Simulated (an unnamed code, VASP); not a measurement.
## GaH6: VASP beside the unnamed code

INCAR

```
ALGO     = Normal         # electronic algorithm
EDIFF    = 1E-6           # SCF threshold, eV
EDIFFG   = -0.04          # ionic threshold
ENCUT    = 600            # plane-wave cutoff, eV
GGA      = PE             # functional
IBRION   = 2              # ionic algorithm
ISIF     = 3              # what is computed and relaxed
ISMEAR   = 0              # smearing method
LASPH    = T              # aspherical terms in the spheres
LCHARG   = F              # write CHGCAR
LREAL    = F              # projectors in reciprocal space
LWAVE    = F              # write WAVECAR
NELM     = 60             # most SCF steps
NSW      = 90             # ionic steps
PREC     = Accurate       # precision mode
SIGMA    = 0.1            # smearing width, eV
```

KPOINTS

```
k-points
0
Gamma
  4 4 4
```

File POSCAR:

```
GaH6
1.0
    3.9250345000      0.0000000000      0.0000000000
    0.0000000000      3.9250345000      0.0000000000
    0.0000000000      0.0000000000      3.9250345000
Ga H
1 6
Direct
    0.0000000000      0.0000000000      0.0000000000
    0.1975000100      0.5000000000      0.5000000000
    0.5000000000      0.1975000100      0.5000000000
    0.8024999900      0.5000000000      0.5000000000
    0.5000000000      0.8024999900      0.5000000000
    0.5000000000      0.5000000000      0.1975000100
    0.5000000000      0.5000000000      0.8024999900
```

Input for the unnamed code:

```yaml
crystal:
  lattice:
    - [3.9250345, 0.0, 0.0]
    - [0.0, 3.9250345, 0.0]
    - [0.0, 0.0, 3.9250345]
  atoms:
    - { symbol: Ga, position: [0.0, 0.0, 0.0] }
    - { symbol: H, position: [0.19750001, 0.5, 0.5] }
    - { symbol: H, position: [0.5, 0.19750001, 0.5] }
    - { symbol: H, position: [0.80249999, 0.5, 0.5] }
    - { symbol: H, position: [0.5, 0.80249999, 0.5] }
    - { symbol: H, position: [0.5, 0.5, 0.19750001] }
    - { symbol: H, position: [0.5, 0.5, 0.80249999] }
basis:
  ecutwfc: 420
kpoints:
  mp_grid: { grid: [4, 4, 4] }
hamiltonian:
  xc: pbe
scf:
  occupations: { method: gaussian, width: 0.1 }
  lower_state_search: "off"
output:
  forces: true
  stress: true
  eigenvalues: true
relax:
  adjacent_minimum: "off"
  f_tol: 0.04
  max_steps: 70
  cell: { stress_tol: 0.4 }
```

Change from the starting cell: species swapped into the LaB6 type (Pm-3m, No. 221).

Alike in both runs: task relaxation of cell and atoms; functional PBE; k mesh 4 × 4 × 4; occupations gaussian, width 0.1 eV; no spin polarisation.

|  | VASP | unnamed code |
| --- | --- | --- |
| version | VASP 6.6.1 | unnamed code |
| potentials or method | VASP PAW PBE potentials, release 64 (Ga_d, H), cutoff 600 eV | scalar-relativistic, plane waves, PAW |
| valence electrons in the cell | 19 | 19 |

The unnamed code gave:

- gap on the k mesh at the Fermi level, each at its own relaxed structure (eV): none
- relaxed volume (Å³/atom): 15.45
- relaxed cell length with the largest relative difference (Å): 4.764

Estimate VASP's values.

gap on the k mesh at the Fermi level, each at its own relaxed structure (eV): none; relaxed volume (Å³/atom): 13.36; relaxed cell length with the largest relative difference (Å): 4.539.

A gap of «none» marks a metal or a gap that the smearing closes. One of these differences is far larger than is usual between the two programs; its cause wasn't traced.

The k mesh is coarse, so the values compare programs but aren't converged. Noted on VASP's run: the volume moved by over 15 %; too few bands were computed for a metal, which may touch its energy and stress.

Cost of the runs:

- unnamed code: 14 s of wall time on 1 thread of an Arm Neoverse V2, started by `dft run input.yaml --threads 1 --pin off --max-ram 2048MiB --backend cpu --events-out ev --progress --plain --runs-dir out`.

Each run was timed once on a shared host, so it is rough. The unnamed code's time covers its whole relaxation, of 16 steps. The unnamed code was a development build.

Follow-up:

The output of the VASP run above holds a warning:

```
Your highest band is occupied at some k-points! Unless you are
performing a calculation for an insulator or semiconductor, without
unoccupied bands, you have included TOO FEW BANDS!! Please increase
the parameter NBANDS in file INCAR to ensure that the highest band
is unoccupied at all k-points. It is always recommended to include
a few unoccupied bands to accelerate the convergence of
molecular-dynamics runs (even for insulators or semiconductors),
since the presence of unoccupied bands improves wavefunction
prediction and helps to suppress 'band-crossings'.
```

With 13 bands the highest one wasn't always empty. A run without an empty band can't tell whether further states should be occupied, and if they should, its results are off.

So the calculation was run again with this line in the INCAR, and nothing else changed:

```
NBANDS = 19
```

The warning no longer appears.

|  | first run | second run |
| --- | --- | --- |
| relaxed volume per atom (Å³) | 13.36 | 13.34 |
| relaxed length of the first cell vector (Å) | 4.539 | 4.537 |

Here the values hardly move, which could only be known by checking.

Both runs used VASP 6.6.1, the later one in a build with local bug fixes.
